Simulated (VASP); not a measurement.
# GaN (Fm-3m) in VASP: G0W0 quasiparticle levels with PBE

Aim: the G0W0 quasiparticle levels of GaN with PBE.

All numbers are computed with VASP 6.6.1; they aren't measurements. Logs are shortened: lines on timing, memory, paths and dates and some standing lists are left out, and cuts for length are marked.

### 1 The structure

It takes space group Fm-3m (No. 225, cubic). The conventional cell has a = 4.270 Å, b = 4.270 Å, c = 4.270 Å, α = 90.00°, β = 90.00°, γ = 90.00°. Ga (site symmetry m-3m) is surrounded by 6 N at 2.14 Å. N (site symmetry m-3m) is surrounded by 6 Ga at 2.14 Å.

Measurements of this composition are mostly on another form, of space group No. 186.

### 2 G0W0 quasiparticle levels, PBE

POSCAR reads:

```
GaN
1.0
    0.0000000000      2.1352350000      2.1352350000
    2.1352350000      0.0000000000      2.1352350000
    2.1352350000      2.1352350000      0.0000000000
Ga N
1 1
Direct
    0.0000000000      0.0000000000      0.0000000000
    0.5000000000      0.5000000000      0.5000000000
```

INCAR.step1 reads:

```
SYSTEM = GaN
  ALGO = Normal
  EDIFF = 1E-8
  ENCUT = 450
  GGA = PE
  ISMEAR = 0
  LASPH = .True.
  LCHARG = .False.
  LREAL = .False.
  LWAVE = .True.
  NELM = 60
  PREC = Accurate
  SIGMA = 0.01
```

INCAR.step2 reads:

```
SYSTEM = GaN
  ALGO = Exact
  EDIFF = 1E-8
  ENCUT = 450
  GGA = PE
  ISMEAR = 0
  ISTART = 1
  LASPH = .True.
  LCHARG = .False.
  LOPTICS = .True.
  LREAL = .False.
  LWAVE = .True.
  NBANDS = 173
  NELM = 1
  PREC = Accurate
  SIGMA = 0.01
```

INCAR.step3 reads:

```
SYSTEM = GaN
  ALGO = EVGW0
  EDIFF = 1E-8
  ENCUT = 450
  ENCUTGW = 240
  GGA = PE
  ISMEAR = 0
  ISTART = 1
  LASPH = .True.
  LCHARG = .False.
  LREAL = .False.
  LWAVE = .False.
  NBANDS = 173
  NBANDSGW = 17
  NELMGW = 1
  NOMEGA = 50
  PREC = Accurate
  PRECFOCK = Fast
  SIGMA = 0.01
```

KPOINTS reads:

```
k-points
0
Gamma
  6 6 6
  0 0 0
```

Potentials or basis: VASP PAW PBE potentials, release 64 (Ga_d_GW, N_GW).

Run with:

```
cat potpaw_PBE.64/Ga_d_GW/POTCAR potpaw_PBE.64/N_GW/POTCAR > POTCAR
cp INCAR.step1 INCAR
mpirun -np 1 vasp_std > vasp.out
cp INCAR.step2 INCAR
mpirun -np 1 vasp_std > vasp.out
cp INCAR.step3 INCAR
mpirun -np 1 vasp_std > vasp.out
```

OUTCAR:

```text
SYSTEM = GaN
   EDIFF = 1E-8
   ENCUT = 450
   ENCUTGW = 240
   GGA = PE
   ISMEAR = 0
   ISTART = 1
   LASPH = .True.
   LREAL = .False.
   NELMGW = 1
   PREC = Accurate
   PRECFOCK = Fast

 ion  position               nearest neighbor table
   1  0.000  0.000  0.000-   2 2.14   2 2.14   2 2.14   2 2.14   2 2.14   2 2.14
   2  0.500  0.500  0.500-   1 2.14   1 2.14   1 2.14   1 2.14   1 2.14   1 2.14

  LATTYP: Found a face centered cubic cell.
 ALAT       =     4.2704700000

  Lattice vectors:

 A1 = (   0.0000000000,   2.1352350000,   2.1352350000)
 A2 = (   2.1352350000,   0.0000000000,   2.1352350000)
 A3 = (   2.1352350000,   2.1352350000,   0.0000000000)

Analysis of symmetry for initial positions (statically):
=====================================================================
 Subroutine PRICEL returns:
 Original cell was already a primitive cell.

 Routine SETGRP: Setting up the symmetry group for a
 face centered cubic supercell.

 Subroutine GETGRP returns: Found 48 space group operations
 (whereof 48 operations were pure point group operations)
 out of a pool of 48 trial point group operations.

The static configuration has the point symmetry O_h .

Analysis of symmetry for dynamics (positions and initial velocities):
=====================================================================
 Subroutine PRICEL returns:
 Original cell was already a primitive cell.

 Routine SETGRP: Setting up the symmetry group for a
 face centered cubic supercell.

 Subroutine GETGRP returns: Found 48 space group operations
 (whereof 48 operations were pure point group operations)
 out of a pool of 48 trial point group operations.

The dynamic configuration has the point symmetry O_h .

 Subroutine INISYM returns: Found 48 space group operations
 (whereof 48 operations are pure point group operations),
 and found     1 'primitive' translations

----------------------------------------------------------------------------------------

                                     Primitive cell

  volume of cell :      19.4700

  direct lattice vectors                    reciprocal lattice vectors
     0.000000000  2.135235000  2.135235000    -0.234166263  0.234166263  0.234166263
     2.135235000  0.000000000  2.135235000     0.234166263 -0.234166263  0.234166263
     2.135235000  2.135235000  0.000000000     0.234166263  0.234166263 -0.234166263

  length of vectors
     3.019678296  3.019678296  3.019678296     0.405587864  0.405587864  0.405587864

  position of ions in fractional coordinates (direct lattice)
     0.000000000  0.000000000  0.000000000
     0.500000000  0.500000000  0.500000000

  ion indices of the primitive-cell ions
   primitive index   ion index
                 1           1
                 2           2

----------------------------------------------------------------------------------------

 KPOINTS: k-points

Automatic generation of k-mesh.
 Grid dimensions read from file:
 generate k-points for:    6    6    6

 Generating k-lattice:

  Cartesian coordinates                     Fractional coordinates (reciprocal lattice)
    -0.039027710  0.039027710  0.039027710     0.166666667  0.000000000  0.000000000
     0.039027710 -0.039027710  0.039027710     0.000000000  0.166666667  0.000000000
     0.039027710  0.039027710 -0.039027710     0.000000000  0.000000000  0.166666667

  Length of vectors
     0.067597977  0.067597977  0.067597977

  Shift w.r.t. Gamma in fractional coordinates (k-lattice)
     0.000000000  0.000000000  0.000000000

 Subroutine IBZKPT returns following result:
 ===========================================

 Found     16 irreducible k-points:

 Following reciprocal coordinates:
            Coordinates               Weight
  0.000000  0.000000  0.000000      1.000000
  0.166667  0.000000  0.000000      8.000000
  0.333333  0.000000  0.000000      8.000000
  0.500000  0.000000  0.000000      4.000000
  0.166667  0.166667  0.000000      6.000000
  0.333333  0.166667  0.000000     24.000000
[... 8 lines left out ...]
 -0.333333  0.333333  0.166667     24.000000
 -0.333333  0.500000  0.166667     12.000000
   k-points           NKPTS =     16   k-points in BZ     NKDIM =    216   number of bands    NBANDS=    173
   number of dos      NEDOS =    301   number of ions     NIONS =      2
   total plane-waves  NPLWV =  13824
   dimension x,y,z NGX =    24 NGY =   24 NGZ =   24
   dimension x,y,z NGXF=    48 NGYF=   48 NGZF=   48
   ions per type =               1   1
   NGX,Y,Z   is equivalent  to a cutoff of  13.21, 13.21, 13.21 a.u.
   NGXF,Y,Z  is equivalent  to a cutoff of  26.43, 26.43, 26.43 a.u.
 SYSTEM =  GaN
   PREC   = accura    normal or accurate (medium, high low for compatibility)
   ISTART =      1    job   : 0-new  1-cont  2-samecut
   ICHARG =      0    charge: 1-file 2-atom 10-const
   ISPIN  =      1    spin polarized calculation?
   LNONCOLLINEAR =      F non collinear calculations
   LSORBIT =      F    spin-orbit coupling
   LASPH  =      T    aspherical Exc in radial PAW
   ENCUT  =  450.0 eV  33.07 Ry    5.75 a.u.   5.22  5.22  5.22*2*pi/ulx,y,z
   NELM   =     60;   NELMIN=  2; NELMDL=  0     # of ELM steps
   EDIFF  = 0.1E-07   stopping-criterion for ELM
   LREAL  =      F    real-space projection
   EDIFFG = 0.1E-06   stopping-criterion for IOM
   NSW    =      0    number of steps for IOM
   IBRION =     -1    ionic relax: 0-MD 1-quasi-New 2-CG
   NFREE  =      0    steps in history (QN), initial steepest desc. (CG)
   ISIF   =      0    stress and relaxation
   ISYM   =      3    0-nonsym 1-usesym 2-fastsym
   POTIM  = 0.5000    time-step for ionic-motion
   TEBEG  =    0.0;   TEEND  =   0.0 temperature during run
   PSTRESS=    0.0 pullay stress
   NELECT =      18.0000    total number of electrons
   NUPDOWN=      -1.0000    fix difference up-down
   EMIN   =  10.00;   EMAX   =-10.00  energy-range for DOS
   EFERMI =   0.00;   METHOD = LEGACY
   ISMEAR =     0;   SIGMA  =   0.01  broadening in eV -4-tet -1-fermi 0-gaus
   EFERMI_NEDOS =   21; number of points for ismear=-14 and -15
   IALGO  =     38    algorithm
   IMIX   =      4    mixing-type and parameters
     AMIX     =   0.40;   BMIX     =  1.00
     AMIX_MAG =   1.60;   BMIX_MAG =  1.00
  volume/ion in A,a.u.               =       9.74        65.70
  Fermi-wavevector in a.u.,A,eV,Ry     =   1.594814  3.013761 34.605481  2.543431
  Thomas-Fermi vector in A             =   2.692830
   LORBIT       =      0    0 simple, 1 ext, 2 COOP (PROOUT), +10 PAW based schemes
   GGA     = PE    functional components
   LHFCALC =     T    Hartree Fock is set to
   PRECFOCK=fast      Normal, Fast or Accurate (Low or Medium for compatibility)
   ENCUT4O =  -1.0   cutoff for four orbital integrals eV
   NKREDX  =     1    reduce k-point grid by
   NKREDY  =     1    reduce k-point grid by
   NKREDZ  =     1    reduce k-point grid by
   AEXX    =    1.0000 exact exchange contribution
   HFSCREEN=    0.0000 screening length (either q_TF or 0.3 A-1)
   HFSCREENC=   0.0000 screening length for correlation (either q_TF or 0.3 A-1)
   ENCUTFOCK=  -1.0 apply spherical cutoff to Coloumb kernel
   IVDW    =     0    specifies the selected vdW correction
   LEPSILON=     F    determine dielectric tensor
   LRPA    =     F    only Hartree local field effects (RPA)
   LRPAFORCE           =     F    calculate RPA forces
   ENCUTGW             = 240.0    cutoff for response function in eV
   ENCUTGWSOFT         = 192.0    soft cutoff for Coulomb kernel in GW response function in eV
   ENCUTLF             =  -1.0    cutoff for local field effects
   NELMGW              =     1    number of iterations in solving QP/BSE equation
   NELMHF              =     1    number of iterations in the inner HF iteration
   NKREDLFX            =     1    NKREDLFY  =   1   NKREDLFZ  =   1
 non-spin polarized calculation
 Gauss-broadening in eV      SIGMA  =   0.01
  energy-cutoff  :      450.00
  volume of cell :       19.47
 maximum number of plane-waves:       444
 NGX is ok and might be reduce to    24
  NGX = 14; NGY = 14; NGZ = 14
   NGX = 11   NGY = 11   NGZ = 11
 maximum number of plane-waves:       174

 QP shifts <psi_nk| G(iteration)W_0 |psi_nk>: iteration 1
 for sc-GW calculations column KS-energies equals QP-energies in previous step
 and V_xc(KS)=  KS-energies - (<T + V_ion + V_H > + <T+V_H+V_ion>^1  + <V_x>^1)

 k-point   1 :       0.0000    0.0000    0.0000
  band No.  KS-energies  QP-energies   sigma(KS)   V_xc(KS)     V^pw_x(r,r')   Z            occupation Imag(sigma)

      1      -9.6828     -10.6997     -15.9862     -14.4862     -24.2772       0.6779       2.0000       0.9521
      2      -6.7680      -9.3422     -25.2089     -21.6623     -35.0173       0.7258       2.0000      -0.0052
      3      -6.7680      -9.3422     -25.2089     -21.6623     -35.0173       0.7258       2.0000      -0.0052
      4      -6.7680      -9.3422     -25.2089     -21.6623     -35.0173       0.7258       2.0000      -0.0052
      5      -6.6802      -9.2860     -25.4346     -21.8491     -35.4557       0.7268       2.0000       0.0457
      6      -6.6802      -9.2860     -25.4346     -21.8491     -35.4557       0.7268       2.0000       0.0457
[... 9 lines left out ...]
     16      22.6828      23.0981     -12.0713     -12.6211      -4.4915       0.7554       0.0000      -0.7367
     17      23.2768      23.2894      -9.0902      -9.1064      -2.4879       0.7822       0.0000      -0.4002

 k-point   2 :       0.1667    0.0000    0.0000
  band No.  KS-energies  QP-energies   sigma(KS)   V_xc(KS)     V^pw_x(r,r')   Z            occupation Imag(sigma)

      1      -9.1683     -10.1765     -16.1457     -14.6547     -24.3226       0.6762       2.0000       0.8867
      2      -6.7844      -9.3513     -25.1436     -21.6073     -34.9378       0.7259       2.0000      -0.0013
      3      -6.7646      -9.3409     -25.2391     -21.6887     -35.1216       0.7256       2.0000       0.0174
      4      -6.7646      -9.3409     -25.2391     -21.6887     -35.1216       0.7256       2.0000       0.0174
      5      -6.6890      -9.2831     -25.3760     -21.8064     -35.3264       0.7267       2.0000       0.0286
      6      -6.6890      -9.2831     -25.3760     -21.8064     -35.3264       0.7267       2.0000       0.0286
[... 9 lines left out ...]
     16      23.5185      23.8425     -11.7343     -12.1432      -5.5038       0.7923       0.0000      -0.5231
     17      28.5935      28.8090     -10.4430     -10.7127      -3.4549       0.7995       0.0000      -0.7986

 k-point   3 :       0.3333    0.0000    0.0000
  band No.  KS-energies  QP-energies   sigma(KS)   V_xc(KS)     V^pw_x(r,r')   Z            occupation Imag(sigma)
[... 253 lines left out ...]
      1      -7.8871      -9.8018     -22.0543     -19.3001     -31.4563       0.6952       2.0000       0.3106
      2      -6.8221      -9.3693     -25.0123     -21.5001     -34.8475       0.7253       2.0000       0.0313
      3      -6.7431      -9.3077     -25.2070     -21.6711     -35.1346       0.7253       2.0000       0.0407
      4      -6.7367      -9.2959     -25.1233     -21.5983     -34.9062       0.7260       2.0000       0.0029
      5      -6.5431      -9.1402     -25.5011     -21.9347     -35.3735       0.7282       2.0000      -0.0027
      6      -4.6090      -6.2315     -21.4532     -19.2285     -29.7803       0.7293       2.0000       0.3321
[... 9 lines left out ...]
     16      32.6582      33.1408     -11.0583     -11.6543      -3.6495       0.8096       0.0000      -1.2149
     17      34.2712      34.9282     -12.0373     -12.8354      -4.6638       0.8232       0.0000      -1.3456

 k-point  16 :      -0.3333    0.5000    0.1667
  band No.  KS-energies  QP-energies   sigma(KS)   V_xc(KS)     V^pw_x(r,r')   Z            occupation Imag(sigma)

      1      -8.1130     -10.0174     -21.9974     -19.2483     -31.4526       0.6927       2.0000       0.3145
      2      -6.8519      -9.4056     -24.9951     -21.4737     -34.7554       0.7252       2.0000       0.0003
      3      -6.6925      -9.2744     -25.3515     -21.7945     -35.3770       0.7258       2.0000       0.0588
      4      -6.6458      -9.2191     -25.2821     -21.7404     -35.1010       0.7266       2.0000       0.0009
      5      -6.5111      -9.1123     -25.5405     -21.9735     -35.4174       0.7292       2.0000      -0.0041
      6      -3.9462      -5.5556     -21.9321     -19.7341     -30.2229       0.7322       2.0000       0.2958
[... 9 lines left out ...]
     16      33.8764      34.6714     -13.2991     -14.2560      -5.8406       0.8308       0.0000      -1.6111
     17      35.8062      36.6094     -13.3044     -14.2840      -5.0253       0.8199       0.0000      -1.8838
```

Wall time 6.5 min (1 thread of Intel Xeon 6975P-C (Granite Rapids), shared host); peak memory 0.6 GiB.

Results:

```
Band gap on the k mesh, mean-field level : 0.37 eV, indirect (least direct gap 2.36 eV)
Quasiparticle gap                        : 1.22 eV
Least direct quasiparticle gap           : 3.30 eV
```

Mean-field levels at points of the mesh, in eV from the valence-band top:
```csv
k point,band 6,band 7,band 8,band 9,band 10,band 11,band 12,band 13
"(0.00, 0.00, 0.00)",-14.01,-0.49,-0.49,-0.49,1.87,14.43,14.43,14.43
"(0.50, 0.00, 0.00)",-13.89,-8.12,-0.18,-0.18,4.54,8.89,8.89,9.00
"(0.50, 0.50, 0.00)",-11.12,-6.90,-2.94,-2.94,0.37,7.75,11.61,14.09
```

Caveat: the k mesh is coarse (spacing up to 0.42 Å⁻¹), so the values aren't converged; screening cutoff and mesh are small and nothing is extrapolated, so the quasiparticle values aren't converged.

A second look at the settings:

The output of the VASP run above holds a warning:

```
Automatic setting of frequency mesh for GW failed. Frequency mesh
properly not suitable for determining QP energies. Consider
increasing number of kpoints.
```

The frequency grid, with NOMEGA = 50 and OMEGAMAX left to VASP, is too coarse for a Kohn–Sham gap of 0.37 eV. The warning speaks of k-points, but it appears when OMEGAMAX/NOMEGA is more than about half the Kohn–Sham gap, and a denser frequency grid ends it on the same k mesh.

So the calculation was run again with these lines in the INCAR, all else as before:

```
NOMEGA = 176
OMEGAMAX = 30
```

The warning no longer appears. A third run, with NOMEGA = 272, tests whether that is enough.

|  | first run | second run | third run |
| --- | --- | --- | --- |
| quasiparticle gap (eV) | 1.22 | 1.23 | 1.22 |
| least direct quasiparticle gap (eV) | 3.30 | 3.27 | 3.26 |

Here the coarse grid did little harm: the three values of the gap lie within 0.01 eV, and those of the direct gap within 0.04 eV. That could only be known by checking. The k mesh, the bands and the response cutoff are unchanged, so this says nothing about their convergence.

All runs used VASP 6.6.1, the later ones in a build with local bug fixes that don't change this comparison. The second took 14 min on one core of an Intel Xeon Platinum 8375C, on a shared host.
